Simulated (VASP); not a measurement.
# CsMgBiO3 (P1) in VASP: a series of runs

The runs below take CsMgBiO3 through single point, with PBE.

Program: VASP 6.6.1. These are calculated values, not measurements. Logs are shortened: lines on timing, memory, paths and dates and some standing lists are left out, and cuts for length are marked.

**1. The cell of the first run**

The typed cell holds 6 atoms: a = 5.323 Å, b = 5.323 Å, c = 5.323 Å, α = 74.73°, β = 74.73°, γ = 74.73°.

**2. Single point, PBE**

Contents of INCAR:

```
PREC     = Accurate       # precision mode
ENCUT    = 520            # plane-wave cutoff, eV
EDIFF    = 1E-7           # SCF threshold, eV
ISMEAR   = 0              # smearing method
SIGMA    = 0.01           # smearing width, eV
LREAL    = F              # projectors in reciprocal space
LASPH    = T              # aspherical terms in the spheres
NELM     = 80             # most SCF steps
ALGO     = Normal         # electronic algorithm
ISIF     = 2              # what is computed and relaxed
LWAVE    = F              # write WAVECAR
LCHARG   = F              # write CHGCAR
GGA      = PE             # functional
NBANDS   = 31             # bands
```

Contents of KPOINTS:

```
Automatic mesh
0
Gamma
  2 2 2
```

Contents of POSCAR:

```
CsMgBiO3
1.0
    3.2305168900      1.8651397900      3.7970092100
   -3.2305168900      1.8651397900      3.7970092100
    0.0000000000     -3.7302795900      3.7970092100
Cs Mg Bi O
1 1 1 3
Direct
    0.9143940294      0.9300200118      0.9161281172
    0.3000974380      0.2942813409      0.3074615409
    0.5672329209      0.5621232123      0.5658401764
    0.5153905345      0.9697029712      0.4546750313
    0.4696270922      0.4880095994      0.9831220983
    0.9819077226      0.4549836860      0.5217285443
```

Potentials or basis: VASP PAW PBE potentials, release 64 (Cs_sv, Mg, Bi_d, O).

On the command line:

```bash
cat potpaw_PBE.64/Cs_sv/POTCAR potpaw_PBE.64/Mg/POTCAR potpaw_PBE.64/Bi_d/POTCAR potpaw_PBE.64/O/POTCAR > POTCAR
mpirun -np 1 vasp_std > vasp.out
```

OUTCAR:

```text
PREC = Accurate
   ENCUT = 520
   EDIFF = 1E-7
   ISMEAR = 0
   LREAL = F
   LASPH = T
   NELM = 80
   ISIF = 2
   GGA = PE

 ion  position               nearest neighbor table
   1  0.914  0.930  0.916-
   2  0.300  0.294  0.307-   5 1.89   4 1.91   6 1.91   3 3.01
   3  0.567  0.562  0.566-   4 2.06   6 2.09   5 2.10   2 3.01
   4  0.515  0.970  0.455-   2 1.91   3 2.06
   5  0.470  0.488  0.983-   2 1.89   3 2.10
   6  0.982  0.455  0.522-   2 1.91   3 2.09

  LATTYP: Found a trigonal (rhomboedric) cell.
 ALAT       =     5.3228060977
 COS(alpha) =     0.2632964948

  Lattice vectors:

 A1 = (   3.2305168900,   1.8651397900,   3.7970092100)
 A2 = (  -3.2305168900,   1.8651397900,   3.7970092100)
 A3 = (   0.0000000000,  -3.7302795900,   3.7970092100)

Analysis of symmetry for initial positions (statically):
=====================================================================
 Subroutine PRICEL returns:
 Original cell was already a primitive cell.

 Routine SETGRP: Setting up the symmetry group for a
 trigonal (rhombohedral) supercell.

 Subroutine GETGRP returns: Found  1 space group operations
 (whereof  1 operations were pure point group operations)
 out of a pool of 12 trial point group operations.

The static configuration has the point symmetry C_1 .

Analysis of symmetry for dynamics (positions and initial velocities):
=====================================================================
 Subroutine PRICEL returns:
 Original cell was already a primitive cell.

 Routine SETGRP: Setting up the symmetry group for a
 trigonal (rhombohedral) supercell.

 Subroutine GETGRP returns: Found  1 space group operations
 (whereof  1 operations were pure point group operations)
 out of a pool of 12 trial point group operations.

The dynamic configuration has the point symmetry C_1 .

 Subroutine INISYM returns: Found  1 space group operations
 (whereof  1 operations are pure point group operations),
 and found     1 'primitive' translations

----------------------------------------------------------------------------------------

                                     Primitive cell

  volume of cell :     137.2702

  direct lattice vectors                    reciprocal lattice vectors
     3.230516890  1.865139790  3.797009210     0.154773993  0.089358807  0.087788392
    -3.230516890  1.865139790  3.797009210    -0.154773993  0.089358807  0.087788392
     0.000000000 -3.730279590  3.797009210     0.000000000 -0.178717614  0.087788392

  length of vectors
     5.322806098  5.322806098  5.322806098     0.199115010  0.199115010  0.199115010

  position of ions in fractional coordinates (direct lattice)
     0.914394029  0.930020012  0.916128117
     0.300097438  0.294281341  0.307461541
     0.567232921  0.562123212  0.565840176
     0.515390534  0.969702971  0.454675031
     0.469627092  0.488009599  0.983122098
     0.981907723  0.454983686  0.521728544

  ion indices of the primitive-cell ions
   primitive index   ion index
                 1           1
                 2           2
                 3           3
                 4           4
                 5           5
                 6           6

----------------------------------------------------------------------------------------

 KPOINTS: Automatic mesh

Automatic generation of k-mesh.
 Grid dimensions read from file:
 generate k-points for:    2    2    2

 Generating k-lattice:

  Cartesian coordinates                     Fractional coordinates (reciprocal lattice)
     0.077386997  0.044679403  0.043894196     0.500000000  0.000000000  0.000000000
    -0.077386997  0.044679403  0.043894196     0.000000000  0.500000000  0.000000000
     0.000000000 -0.089358807  0.043894196     0.000000000  0.000000000  0.500000000

  Length of vectors
     0.099557505  0.099557505  0.099557505

  Shift w.r.t. Gamma in fractional coordinates (k-lattice)
     0.000000000  0.000000000  0.000000000

 Subroutine IBZKPT returns following result:
 ===========================================

 Found      8 irreducible k-points:

 Following reciprocal coordinates:
            Coordinates               Weight
  0.000000  0.000000  0.000000      1.000000
  0.500000  0.000000  0.000000      1.000000
  0.000000  0.500000  0.000000      1.000000
 -0.000000 -0.000000  0.500000      1.000000
  0.500000  0.500000  0.000000      1.000000
  0.500000  0.000000  0.500000      1.000000
  0.000000  0.500000  0.500000      1.000000
  0.500000  0.500000  0.500000      1.000000
   k-points           NKPTS =      8   k-points in BZ     NKDIM =      8   number of bands    NBANDS=     31
   number of dos      NEDOS =    301   number of ions     NIONS =      6
   total plane-waves  NPLWV =  64000
   dimension x,y,z NGX =    40 NGY =   40 NGZ =   40
   dimension x,y,z NGXF=    80 NGYF=   80 NGZF=   80
   ions per type =               1   1   1   3
   NGX,Y,Z   is equivalent  to a cutoff of  12.49, 12.49, 12.49 a.u.
   NGXF,Y,Z  is equivalent  to a cutoff of  24.99, 24.99, 24.99 a.u.
 SYSTEM =  unknown system
   PREC   = accura    normal or accurate (medium, high low for compatibility)
   ISTART =      0    job   : 0-new  1-cont  2-samecut
   ICHARG =      2    charge: 1-file 2-atom 10-const
   ISPIN  =      1    spin polarized calculation?
   LNONCOLLINEAR =      F non collinear calculations
   LSORBIT =      F    spin-orbit coupling
   LASPH  =      T    aspherical Exc in radial PAW
   ENCUT  =  520.0 eV  38.22 Ry    6.18 a.u.   9.90  9.90  9.90*2*pi/ulx,y,z
   NELM   =     80;   NELMIN=  2; NELMDL= -5     # of ELM steps
   EDIFF  = 0.1E-06   stopping-criterion for ELM
   LREAL  =      F    real-space projection
   EDIFFG = 0.1E-05   stopping-criterion for IOM
   NSW    =      0    number of steps for IOM
   IBRION =     -1    ionic relax: 0-MD 1-quasi-New 2-CG
   NFREE  =      0    steps in history (QN), initial steepest desc. (CG)
   ISIF   =      2    stress and relaxation
   ISYM   =      2    0-nonsym 1-usesym 2-fastsym
   POTIM  = 0.5000    time-step for ionic-motion
   TEBEG  =    0.0;   TEEND  =   0.0 temperature during run
   PSTRESS=    0.0 pullay stress
   NELECT =      44.0000    total number of electrons
   NUPDOWN=      -1.0000    fix difference up-down
   EMIN   =  10.00;   EMAX   =-10.00  energy-range for DOS
   EFERMI =   0.00;   METHOD = LEGACY
   ISMEAR =     0;   SIGMA  =   0.01  broadening in eV -4-tet -1-fermi 0-gaus
   EFERMI_NEDOS =   21; number of points for ismear=-14 and -15
   IALGO  =     38    algorithm
   IMIX   =      4    mixing-type and parameters
     AMIX     =   0.40;   BMIX     =  1.00
     AMIX_MAG =   1.60;   BMIX_MAG =  1.00
  volume/ion in A,a.u.               =      22.88       154.39
  Fermi-wavevector in a.u.,A,eV,Ry     =   1.120384  2.117219 17.078858  1.255261
  Thomas-Fermi vector in A             =   2.257030
   LORBIT       =      0    0 simple, 1 ext, 2 COOP (PROOUT), +10 PAW based schemes
   GGA     = PE    functional components
   LHFCALC =     F    Hartree Fock is set to
   AEXX    =    0.0000 exact exchange contribution
   IVDW    =     0    specifies the selected vdW correction
   LEPSILON=     F    determine dielectric tensor
   LRPA    =     F    only Hartree local field effects (RPA)
 non-spin polarized calculation
 Gauss-broadening in eV      SIGMA  =   0.01
  energy-cutoff  :      520.00
  volume of cell :      137.27
 maximum number of plane-waves:      3698
 NGX is ok and might be reduce to    40
   NGX = 19   NGY = 19   NGZ = 19

 number of electron      44.0000002 magnetization

 Free energy of the ion-electron system (eV)
  ---------------------------------------------------
  ext. energy  EPLUGINS =         0.00000000
  ---------------------------------------------------
  free energy    TOTEN  =       -30.33895431 eV

  energy without entropy =      -30.33895431  energy(sigma->0) =      -30.33895431

 E-fermi :   1.8714     XC(G=0):  -8.3988

 val. band max:        1.8130254819   @ k =   0.5000   0.5000   0.5000
 cond. band min:       4.3080650600   @ k =   0.5000   0.5000   0.5000
 fundamental gap:      2.4950395780
 Fermi energy:         1.8713770233

 k-point     1 :       0.0000    0.0000    0.0000
  band No.  band energies     occupation
      1     -20.5073      2.00000
      2     -20.4690      2.00000
      3     -20.2912      2.00000
      4     -20.2214      2.00000
      5     -20.2022      2.00000
      6     -18.8690      2.00000
[... 23 lines left out ...]
     30       9.3159      0.00000
     31       9.5823      0.00000

 k-point     2 :       0.5000    0.0000    0.0000
  band No.  band energies     occupation
      1     -20.5056      2.00000
      2     -20.4643      2.00000
      3     -20.2913      2.00000
      4     -20.2222      2.00000
      5     -20.2026      2.00000
      6     -18.8531      2.00000
[... 23 lines left out ...]
     30       9.3568      0.00000
     31       9.6579      0.00000

 k-point     3 :       0.0000    0.5000    0.0000
  band No.  band energies     occupation
      1     -20.5013      2.00000
      2     -20.4689      2.00000
      3     -20.2912      2.00000
      4     -20.2217      2.00000
      5     -20.2031      2.00000
      6     -18.8515      2.00000
[... 23 lines left out ...]
     30       9.4406      0.00000
     31       9.8080      0.00000

 k-point     4 :      -0.0000   -0.0000    0.5000
  band No.  band energies     occupation
      1     -20.5065      2.00000
      2     -20.4643      2.00000
      3     -20.2914      2.00000
      4     -20.2219      2.00000
      5     -20.2027      2.00000
      6     -18.8520      2.00000
[... 23 lines left out ...]
     30       9.3557      0.00000
     31       9.8194      0.00000

 k-point     5 :       0.5000    0.5000    0.0000
  band No.  band energies     occupation
      1     -20.4980      2.00000
      2     -20.4646      2.00000
      3     -20.2928      2.00000
      4     -20.2221      2.00000
      5     -20.2033      2.00000
      6     -18.8443      2.00000
[... 23 lines left out ...]
     30       9.3696      0.00000
     31       9.4190      0.00000

 k-point     6 :       0.5000    0.0000    0.5000
  band No.  band energies     occupation
      1     -20.5050      2.00000
      2     -20.4580      2.00000
      3     -20.2928      2.00000
      4     -20.2217      2.00000
      5     -20.2035      2.00000
      6     -18.8454      2.00000
[... 23 lines left out ...]
     30       9.3665      0.00000
     31       9.4051      0.00000

 k-point     7 :       0.0000    0.5000    0.5000
  band No.  band energies     occupation
      1     -20.5000      2.00000
      2     -20.4633      2.00000
      3     -20.2931      2.00000
      4     -20.2230      2.00000
      5     -20.2023      2.00000
      6     -18.8435      2.00000
[... 23 lines left out ...]
     30       9.3999      0.00000
     31       9.5580      0.00000

 k-point     8 :       0.5000    0.5000    0.5000
  band No.  band energies     occupation
      1     -20.4963      2.00000
      2     -20.4580      2.00000
      3     -20.2962      2.00000
      4     -20.2222      2.00000
      5     -20.2027      2.00000
      6     -18.8446      2.00000
[... 23 lines left out ...]
     30       9.8264      0.00000
     31      10.0299      0.00000

------------------------ aborting loop because EDIFF is reached ----------------------------------------

  FORCE on cell =-STRESS in cart. coord.  units (eV):
  Direction    XX          YY          ZZ          XY          YZ          ZX
  --------------------------------------------------------------------------------------
  -------------------------------------------------------------------------------------
  Total        0.8059005      0.8551257      2.3632504     -0.4320873      0.3584809     -0.4792884
  in kB        9.4062323      9.9807746     27.5831601     -5.0431956      4.1840831     -5.5941121
  external PRESSURE =      15.6567223 kB  Pullay stress =       0.0000000 kB

 VOLUME and BASIS-vectors are now :
 -----------------------------------------------------------------------------
  energy-cutoff  :      520.00
  volume of cell :      137.27
      direct lattice vectors                 reciprocal lattice vectors
     3.230516890  1.865139790  3.797009210     0.154773993  0.089358807  0.087788392
    -3.230516890  1.865139790  3.797009210    -0.154773993  0.089358807  0.087788392
     0.000000000 -3.730279590  3.797009210     0.000000000 -0.178717614  0.087788392

 POSITION                                       TOTAL-FORCE (eV/Angst)
 -----------------------------------------------------------------------------------
     -0.05048      0.02268     10.48180         0.165331     -0.101022     -0.089481
      0.01879     -0.03832      3.42430        -0.042678      0.040560      0.017568
      0.01651     -0.00434      6.43668         0.410023     -0.297100     -0.116271
     -1.46766      1.07384      7.36532        -0.302628      0.046380      0.287795
     -0.05938     -1.88119      7.36908        -0.158963      0.244162     -0.020923
      1.70224      0.73381      7.43690        -0.071086      0.067021     -0.078688
 -----------------------------------------------------------------------------------
    total drift:                               -0.000840      0.000512     -0.000245

  FREE ENERGIE OF THE ION-ELECTRON SYSTEM (eV)
  ---------------------------------------------------
  free  energy   TOTEN  =       -30.3389543113 eV

  energy  without entropy=      -30.3389543113  energy(sigma->0) =      -30.33895431
```

Wall time 20 s (1 thread of Intel Xeon 6975P-C (Granite Rapids), shared host); peak memory 0.25 GiB.

Results:

```
Free energy            : -30.3390 eV
Pressure               : 1.6 GPa
Largest force          : 0.520 eV/Å
Band gap on the k mesh : 2.50 eV, direct
```

Forces in eV/Å, atoms in the order of the input:
```
Cs   0.165 -0.101 -0.089
Mg  -0.043  0.041  0.018
Bi   0.410 -0.297 -0.116
O   -0.303  0.046  0.288
O   -0.159  0.244 -0.021
O   -0.071  0.067 -0.079
```

Stress tensor (GPa, compression positive):
```
 0.94 -0.50 -0.56
-0.50  1.00  0.42
-0.56  0.42  2.76
```

Levels at points of the mesh, in eV from the valence-band top:
| k point | band 20 | band 21 | band 22 | band 23 | band 24 | band 25 |
| --- | --- | --- | --- | --- | --- | --- |
| (0.00, 0.00, 0.00) | -1.37 | -1.30 | -0.99 | 2.94 | 4.59 | 4.90 |
| (0.50, 0.00, 0.00) | -1.41 | -1.29 | -0.90 | 3.17 | 4.57 | 4.92 |
| (0.00, 0.50, 0.00) | -1.51 | -1.25 | -0.93 | 3.11 | 4.56 | 4.88 |
| (0.00, 0.00, 0.50) | -1.40 | -1.29 | -0.83 | 3.16 | 4.50 | 4.97 |
| (0.50, 0.50, 0.00) | -1.33 | -1.25 | -0.39 | 3.05 | 3.84 | 4.21 |
| (0.50, 0.00, 0.50) | -1.41 | -1.15 | -0.33 | 3.07 | 3.72 | 4.27 |
| (0.00, 0.50, 0.50) | -1.37 | -1.21 | -0.38 | 2.98 | 3.93 | 4.22 |
| (0.50, 0.50, 0.50) | -1.27 | -0.96 | 0.00 | 2.50 | 2.86 | 3.12 |

Caveat: the k points lie up to 0.63 Å⁻¹ apart; spin-orbit coupling is left out, which moves the levels of the heavy elements. A k mesh can miss the band edges.

**3. Single point, PBE**

Contents of INCAR:

```
PREC     = Accurate       # precision mode
ENCUT    = 520            # plane-wave cutoff, eV
EDIFF    = 1E-6           # SCF threshold, eV
ISMEAR   = 0              # smearing method
SIGMA    = 0.01           # smearing width, eV
LREAL    = F              # projectors in reciprocal space
LASPH    = T              # aspherical terms in the spheres
NELM     = 120            # most SCF steps
ALGO     = Normal         # electronic algorithm
ISIF     = 2              # what is computed and relaxed
LWAVE    = F              # write WAVECAR
LCHARG   = F              # write CHGCAR
GGA      = PE             # functional
NBANDS   = 35             # bands
GGA_COMPAT= F
```

KPOINTS is that of step 2.

POSCAR is that of step 2.

Potentials or basis: VASP PAW PBE potentials, release 64 (Cs_sv, Mg_sv, Bi_d, O).

On the command line:

```bash
cat potpaw_PBE.64/Cs_sv/POTCAR potpaw_PBE.64/Mg_sv/POTCAR potpaw_PBE.64/Bi_d/POTCAR potpaw_PBE.64/O/POTCAR > POTCAR
mpirun -np 1 vasp_std > vasp.out
```

Run time: 31 s. Hardware: 1 thread of Intel Xeon Platinum 8488C (Sapphire Rapids), shared host; peak memory 0.24 GiB.

Results (log left out):

```
Free energy            : -30.3266 eV
Largest force          : 0.518 eV/Å
Band gap on the k mesh : 2.50 eV, direct
```

Forces in eV/Å, atoms in the order of the input:
```
Cs   0.166 -0.101 -0.090
Mg  -0.046  0.041 -0.008
Bi   0.411 -0.296 -0.107
O   -0.263  0.029  0.293
O   -0.161  0.286 -0.016
O   -0.108  0.042 -0.072
```

Levels at points of the mesh, in eV from the valence-band top:
| k point | band 23 | band 24 | band 25 | band 26 | band 27 | band 28 | band 29 | band 30 |
| --- | --- | --- | --- | --- | --- | --- | --- | --- |
| (0.00, 0.00, 0.00) | -1.61 | -1.37 | -1.31 | -1.00 | 2.94 | 4.59 | 4.90 | 5.08 |
| (0.50, 0.00, 0.00) | -1.70 | -1.40 | -1.29 | -0.90 | 3.17 | 4.57 | 4.92 | 5.01 |
| (0.00, 0.50, 0.00) | -1.68 | -1.50 | -1.25 | -0.93 | 3.11 | 4.56 | 4.88 | 5.21 |
| (0.00, 0.00, 0.50) | -1.75 | -1.40 | -1.29 | -0.83 | 3.16 | 4.50 | 4.97 | 5.18 |
| (0.50, 0.50, 0.00) | -1.60 | -1.33 | -1.25 | -0.39 | 3.05 | 3.84 | 4.21 | 5.28 |
| (0.50, 0.00, 0.50) | -1.59 | -1.41 | -1.15 | -0.34 | 3.07 | 3.72 | 4.27 | 5.34 |
| (0.00, 0.50, 0.50) | -1.55 | -1.37 | -1.21 | -0.38 | 2.98 | 3.93 | 4.22 | 5.29 |
| (0.50, 0.50, 0.50) | -1.31 | -1.27 | -0.96 | 0.00 | 2.50 | 2.85 | 3.12 | 4.44 |

Caveat: the k points lie up to 0.63 Å⁻¹ apart; the cutoff is under 1.25 times the usual one of these potentials, so pressure, stress and relaxed cells hold a basis-set (Pulay) error; spin-orbit coupling is left out, which moves the levels of the heavy elements. Expect the measured gap to be larger: semilocal functionals such as PBE lack the derivative discontinuity.

A second look at the settings:

A setting needs another look in one of the VASP runs behind these results (CsMgBiO3, PBE, 2×2×2 mesh, Cs_sv Mg_sv Bi_d). ENCUT = 520 eV leaves little margin over the default cutoff (ENMAX) of the Mg_sv potential. An incomplete basis shows most in the stress, where it acts as a false pressure (Pulay stress), and so also in a relaxed cell. The usual choice for stresses is about 1.3 times the largest ENMAX.

So the calculation was run again with this line in the INCAR, and nothing else changed:

```
ENCUT = 650
```

|  | first run | second run |
| --- | --- | --- |
| pressure (GPa) | 1.32 | 1.48 |
| gap on the k mesh (eV) | 2.50 | 2.50 |
| largest force on an atom (eV/Å) | 0.518 | 0.517 |

Here the changes are small in absolute terms, which could only be known by checking.

Both runs used VASP 6.6.1, the later one in a build with local bug fixes that don't change this comparison. The second took 55 s on one core of an Intel Xeon Platinum 8259CL, on a shared host.
